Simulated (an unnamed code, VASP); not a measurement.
## K2RbCoF6 in two plane-wave programs

Aim: how closely do two programs agree when they are given the same cell, functional and k mesh? The cell is taken from a series of runs on this material, whose earlier steps may have relaxed, scaled, displaced or heated it; both programs get it as it stands.

Calculated with the unnamed code; plane waves, with VASP 6.6.1 beside it; G0W0 gap at PBE, DFT+U.

In doubt: one-shot GW on d or f shells is unsure (step 3), so the values of those runs are not to be relied on.

### 1. The starting structure

Symmetry: Fm-3m, No. 225, cubic system. The conventional cell has a = 8.955 Å, b = 8.955 Å, c = 8.955 Å, α = 90.00°, β = 90.00°, γ = 90.00°. Nearest to K lie 12 F at 3.19 Å. Rb has 6 F at 2.61 Å nearest. Nearest to Co lie 6 F at 1.87 Å. Nearest to F lie 1 Co at 1.87 Å and 1 Rb at 2.61 Å and 4 K at 3.19 Å. Farther neighbours and most contacts between anions are not listed.

Structure file:

```xyz
10
Lattice="0.0000 4.4774 4.4774 4.4774 0.0000 4.4774 4.4774 4.4774 0.0000" Properties=species:S:1:pos:R:3 pbc="T T T"
K     6.7161    6.7161    6.7161
K     2.2387    2.2387    2.2387
Rb    4.4774    4.4774    4.4774
Co    0.0000    0.0000    0.0000
F     1.8692    4.4774    4.4774
F     4.4774    4.4774    1.8692
F     7.0855    4.4774    4.4774
F     4.4774    1.8692    4.4774
F     4.4774    7.0855    4.4774
F     4.4774    4.4774    7.0855
```

### 2. VASP: G0W0 gap, PBE, DFT+U

Quasiparticle shifts depend on high empty states and on the cores, so they are the hardest test of two PAW sets.

Lines of VASP's logs that name or quote its potential files are left out.

The run reads the wave functions of an earlier VASP run, which isn't shown here.

File INCAR:

```
SYSTEM = K2RbCoF6
PREC = Accurate
ENCUT = 520
ISMEAR = 0
SIGMA = 0.01
LREAL = .FALSE.
GGA = PE
NBANDS = 791
LASPH = .TRUE.
LMAXMIX = 4
ALGO = EVGW0
NELMGW = 1
ENCUTGW = 150
NOMEGA = 64
PRECFOCK = Fast
NBANDSGW = 51
LWAVE = .FALSE.
LCHARG = .FALSE.
```

File POSCAR:

```
K2RbCoF6
1.0
    0.0000000000      4.4773684629      4.4773684629
    4.4773684629      0.0000000000      4.4773684629
    4.4773684629      4.4773684629      0.0000000000
K Rb Co F
2 1 1 6
Direct
    0.7500000000      0.7500000000      0.7500000000
    0.2500000000      0.2500000000      0.2500000000
    0.5000000000      0.5000000000      0.5000000000
    0.0000000000      0.0000000000      0.0000000000
    0.7912580000      0.2087420000      0.2087420000
    0.2087420000      0.2087420000      0.7912580000
    0.2087420000      0.7912580000      0.7912580000
    0.2087420000      0.7912580000      0.2087420000
    0.7912580000      0.2087420000      0.7912580000
    0.7912580000      0.7912580000      0.2087420000
```

File KPOINTS:

```
Automatic mesh
0
Gamma
2 2 2
0 0 0
```

The projector-augmented-wave data sets are K_sv_GW, Rb_sv_GW, Co_sv_GW and F_GW (PBE family, release 64).

On the command line:

```console
$ export OMP_NUM_THREADS=4
$ mpirun -np 1 vasp_std
```

Numbers of over 12 decimals in the logs are rounded to 6 here.

What it wrote:

```text
[banner, memory and clock lines left out]
running    1 mpi-ranks, on    1 nodes
 distrk:  each k-point on    1 cores,    1 groups
 distr:  one band on    1 cores,    1 groups
 Offloading initialized ...    1 GPUs detected
 POSCAR found type information on POSCAR K RbCoF
 POSCAR found :  4 types and      10 ions
|                                                                             |
|           W    W    AA    RRRRR   N    N  II  N    N   GGGG   !!!           |
|           W    W   A  A   R    R  NN   N  II  NN   N  G    G  !!!           |
|           W    W  A    A  R    R  N N  N  II  N N  N  G       !!!           |
|           W WW W  AAAAAA  RRRRR   N  N N  II  N  N N  G  GGG   !            |
|           WW  WW  A    A  R   R   N   NN  II  N   NN  G    G                |
|           W    W  A    A  R    R  N    N  II  N    N   GGGG   !!!           |
|                                                                             |
|     The default for ENCUTGWSOFT is different in this version of VASP.       |
|     please manually set ENCUTGWSOFT =150 in the INCAR file.                 |
|                                                                             |

 LDA part: xc-table for (Slater+PW92), standard interpolation
 found WAVECAR, reading the header
 POSCAR, INCAR and KPOINTS ok, starting setup
 FFT: planning ... GRIDC
 FFT: planning ... GRID_SOFT
 FFT: planning ... GRID
 reading WAVECAR
 the WAVECAR file was read successfully
 initial charge from wavefunction

 The Fermi energy was updated, please check that it is located mid-gap
 values below the HOMO (VB) or above the LUMO (CB) will cause erroneous energies
 E-fermi :   1.7351

 calculate exact exchange contribution
 the WAVEDER file was read successfully
energies w=
    0.000    0.000    1.337    0.000    2.672    0.000    4.001    0.000
    5.321    0.000    6.632    0.000    7.929    0.000    9.213    0.000
   10.482    0.000   11.734    0.000   12.970    0.000   14.189    0.000
   15.392    0.000   16.579    0.000   17.751    0.000   18.910    0.000
   20.056    0.000   21.191    0.000   22.317    0.000   23.436    0.000
   24.549    0.000   25.659    0.000   26.767    0.000   27.877    0.000
   28.990    0.000   30.109    0.000   31.236    0.000   32.376    0.000
   33.530    0.000   34.702    0.000   35.896    0.000   37.115    0.000
   38.364    0.000   39.646    0.000   40.968    0.000   42.334    0.000
   43.751    0.000   45.226    0.000   46.766    0.000   48.380    0.000
   50.079    0.000   51.873    0.000   53.776    0.000   55.804    0.000
   57.974    0.000   60.308    0.000   62.832    0.000   65.573    0.000
   68.571    0.000   71.867    0.000   75.517    0.000   79.587    0.000
   84.162    0.000   89.349    0.000   95.287    0.000  102.158    0.000
  110.207    0.000  119.769    0.000  131.319    0.000  145.544    0.000
  163.489    0.000  186.816    0.000  218.336    0.000  263.221    0.000
 responsefunction array rank=     754
 LDA part: xc-table for (Slater+PW92), standard interpolation

 allocating  64 responsefunctions rank=   754
 shmem allocating  64 responsefunctions rank=   754
 response function shared by NCSHMEM nodes    1
 Doing            64  frequencies on each core in blocks of            64
NQ=   1    0.0000    0.0000    0.0000,
|.........|.........|.........|.........|.........|.........|.........|.........
 performed        756000 updates of chi_q(r,r)
 total number of BLAS operations       3181.80 Gflops
NQ=   2    0.5000    0.0000    0.0000,
|.........|.........|.........|.........|.........|.........|.........|.........
 performed       1916000 updates of chi_q(r,r)
 total number of BLAS operations       8457.99 Gflops
NQ=   3    0.5000    0.5000    0.0000,
|.........|.........|.........|.........|.........|.........|.........|.........
 performed       2995000 updates of chi_q(r,r)
 total number of BLAS operations      13186.62 Gflops
 resolving degeneracies of screened two electron integrals

 calculate QP shifts <psi_nk| G(iteration)W_0 |psi_nk>: iteration 1
 entering main loop
```

From OUTCAR (step 2):

```text
ion  position               nearest neighbor table
   1  0.750  0.750  0.750-
   2  0.250  0.250  0.250-
   3  0.500  0.500  0.500-   5 2.61   6 2.61   7 2.61   8 2.61   9 2.61  10 2.61
   4  0.000  0.000  0.000-   5 1.87   6 1.87   7 1.87   8 1.87   9 1.87  10 1.87
   5  0.791  0.209  0.209-   4 1.87   3 2.61
   6  0.209  0.209  0.791-   4 1.87   3 2.61
   7  0.209  0.791  0.791-   4 1.87   3 2.61
   8  0.209  0.791  0.209-   4 1.87   3 2.61
   9  0.791  0.209  0.791-   4 1.87   3 2.61
  10  0.791  0.791  0.209-   4 1.87   3 2.61

  LATTYP: Found a face centered cubic cell.
 ALAT       =     8.9547369258

 Subroutine GETGRP returns: Found 48 space group operations
 (whereof 48 operations were pure point group operations)

The static configuration has the point symmetry O_h .

 Found      3 irreducible k-points:

   k-points           NKPTS =      3   k-points in BZ     NKDIM =      8   number of bands    NBANDS=    791

   dimension x,y,z NGX =    48 NGY =   48 NGZ =   48
   dimension x,y,z NGXF=    96 NGYF=   96 NGZF=   96

   ENCUT  =  520.0 eV  38.22 Ry    6.18 a.u.  11.77 11.77 11.77*2*pi/ulx,y,z

   NELECT =      86.0000    total number of electrons

  energy-cutoff  :      520.00
  volume of cell :      179.51
      direct lattice vectors                 reciprocal lattice vectors
     0.000000000  4.477368463  4.477368463    -0.111672739  0.111672739  0.111672739
     4.477368463  0.000000000  4.477368463     0.111672739 -0.111672739  0.111672739
     4.477368463  4.477368463  0.000000000     0.111672739  0.111672739 -0.111672739

 k-points in reciprocal lattice and weights: Automatic mesh
   0.00000000  0.00000000  0.00000000       0.125
   0.50000000  0.00000000  0.00000000       0.500
   0.50000000  0.50000000  0.00000000       0.375

 E-fermi :   1.7351

 QP shifts <psi_nk| G(iteration)W_0 |psi_nk>: iteration 1
 for sc-GW calculations column KS-energies equals QP-energies in previous step
 and V_xc(KS)=  KS-energies - (<T + V_ion + V_H > + <T+V_H+V_ion>^1  + <V_x>^1)
 k-point   1 :       0.0000    0.0000    0.0000
  band No.  KS-energies  QP-energies   sigma(KS)   V_xc(KS)     V^pw_x(r,r')   Z            occupation Imag(sigma)
    ...
     40      -1.1128      -3.2507     -25.4047     -22.5907     -30.6449       0.7597       2.0000       0.4758
     41       0.0692      -0.8421     -29.7027     -28.4447     -36.6392       0.7244       2.0000       0.5783
     42       0.0692      -0.8421     -29.7027     -28.4447     -36.6392       0.7244       2.0000       0.5783
     43       0.0692      -0.8421     -29.7027     -28.4447     -36.6392       0.7244       2.0000       0.5783
     44       3.3495       5.6173     -24.0223     -27.1094     -18.5946       0.7346       0.0000      -0.4565
     45       3.3495       5.6173     -24.0223     -27.1094     -18.5946       0.7346       0.0000      -0.4565
     46       5.0314       6.0436      -6.5824      -7.7359      -3.6953       0.8776       0.0000      -0.2000
     47       8.0159       9.8624      -6.8740      -8.9885      -3.9798       0.8733       0.0000      -0.2211
    ...

 k-point   2 :       0.5000    0.0000    0.0000
  band No.  KS-energies  QP-energies   sigma(KS)   V_xc(KS)     V^pw_x(r,r')   Z            occupation Imag(sigma)
    ...
     40      -1.1780      -3.3300     -25.2478     -22.4134     -30.4706       0.7593       2.0000       0.4780
     41       0.1076      -0.8111     -29.7760     -28.5115     -36.7070       0.7266       2.0000       0.5741
     42       0.1354      -0.7948     -29.8688     -28.5958     -36.8060       0.7307       2.0000       0.5717
     43       0.1354      -0.7948     -29.8688     -28.5958     -36.8060       0.7307       2.0000       0.5717
     44       3.4964       5.7430     -24.3578     -27.4597     -19.0168       0.7242       0.0000      -0.4651
     45       3.4964       5.7430     -24.3578     -27.4597     -19.0168       0.7242       0.0000      -0.4651
     46       6.8366       8.0442      -7.7986      -9.1930      -5.0601       0.8660       0.0000      -0.2154
     47       7.0421       8.2416      -7.3188      -8.6974      -4.4318       0.8701       0.0000      -0.2164
    ...

 k-point   3 :       0.5000    0.5000    0.0000
  band No.  KS-energies  QP-energies   sigma(KS)   V_xc(KS)     V^pw_x(r,r')   Z            occupation Imag(sigma)
    ...
     40      -1.1201      -3.2574     -25.3728     -22.5581     -30.6054       0.7593       2.0000       0.4757
     41       0.0267      -0.8633     -29.5758     -28.3445     -36.5192       0.7228       2.0000       0.5838
     42       0.1807      -0.7627     -29.9795     -28.6949     -36.9141       0.7344       2.0000       0.5678
     43       0.1807      -0.7627     -29.9795     -28.6949     -36.9141       0.7344       2.0000       0.5678
     44       3.2895       5.5310     -23.6129     -26.6475     -18.1764       0.7386       0.0000      -0.4508
     45       3.3596       5.6230     -24.1053     -27.2010     -18.6703       0.7311       0.0000      -0.4582
     46       7.1102       8.4163      -7.7361      -9.2432      -5.0369       0.8666       0.0000      -0.2133
     47       7.6483       9.1070      -8.1795      -9.8729      -5.4997       0.8614       0.0000      -0.2169
    ...
```

This run has no spin polarisation, so a moment on Co, if there is one, isn't seen.

### Correction: the frequency grid was too coarse

One setting of VASP's run of step 2 needs a second look, although the log doesn't warn of it: the frequency grid. NOMEGA = 64 has to cover frequencies up to 263 eV, and near 10 eV its points are 1.27 eV apart. Unless CSHIFT is set, fewer frequencies also mean a wider broadening of the response, and a wide broadening shifts the quasiparticle levels.

The cure is more frequencies, with the end of the grid's dense part (OMEGAMAX) set by hand. CSHIFT is fixed as well, or the broadening would change with every grid. After a fresh ground state and empty bands, the GW step runs with these changes:

```diff
-NBANDS = 791
+NBANDS = 792
-NOMEGA = 64
+NOMEGA = 3072
+MAXMEM = 1400
+OMEGAMAX = 30
+CSHIFT = 0.2
```

MAXMEM only caps each rank's memory. NBANDS is rounded up to a multiple of the ranks. Started by `mpirun -np 24 vasp_std`, it gives these band edges in OUTCAR:

```text
 k-point   3 :       0.5000    0.5000    0.0000
  band No.  KS-energies  QP-energies   sigma(KS)   V_xc(KS)     V^pw_x(r,r')   Z            occupation Imag(sigma)
    ...
     43       0.1804      -0.6007     -29.7859     -28.6963     -36.9139       0.7168       2.0000       0.0596
     44       3.2892       5.4126     -23.7308     -26.6493     -18.1768       0.7276       0.0000      -0.0649
```

All runs of the test:

| run | NOMEGA | OMEGAMAX (eV) | CSHIFT (eV) | spacing near 10 eV (eV) | gap (eV) |
| --- | --- | --- | --- | --- | --- |
| first run | 64 | default | default | 1.27 | 6.294 |
| the same again | 64 | default | default | 1.27 | 6.294 |
| test | 768 | 30 | 0.4 | 0.07 | 6.022 |
| test | 768 | 30 | 0.2 | 0.07 | 6.046 |
| test | 1536 | 30 | 0.2 | 0.04 | 6.016 |
| rerun | 3072 | 30 | 0.2 | 0.02 | 6.013 |

Doubling the grid from 1536 to 3072 points moves the gap by 3 meV. Halving the broadening from 0.4 to 0.2 eV moves it by 24 meV. That leaves about 0.03 eV of doubt from the frequency integration. The first run was on 1 × NVIDIA H100 80GB HBM3 (shared with other runs) with 1 MPI rank × 4 threads of AMD EPYC 7R13 (Zen 3), shared host. The new runs used another build of VASP 6.6.1, on 24 MPI ranks of AMD EPYC (Zen 3) in a virtual machine, shared host.

The quasiparticle gap on this mesh is 6.01 eV, not 6.29 eV: the first grid put it 0.28 eV (5 %) too high. Anything else that rests on VASP's first quasiparticle levels still carries the first grid's error. Convergence in the bands, the response cutoff and the k mesh is a separate matter, which this test doesn't settle.

(Continued in part 2 of 2.)

[Lines on the potential files, build, host, timing and source positions are cut from VASP's logs without a mark.]

[Logs are printed without paths, hosts, clocks, repeated set-up lines and the standing remarks that a program may print on its own settings, such as how far it seeks lower states.]

[Hosts, paths, dates, database ids (printed as entryN), source tags and the programs' standing remarks are cut or masked in the printed files.]
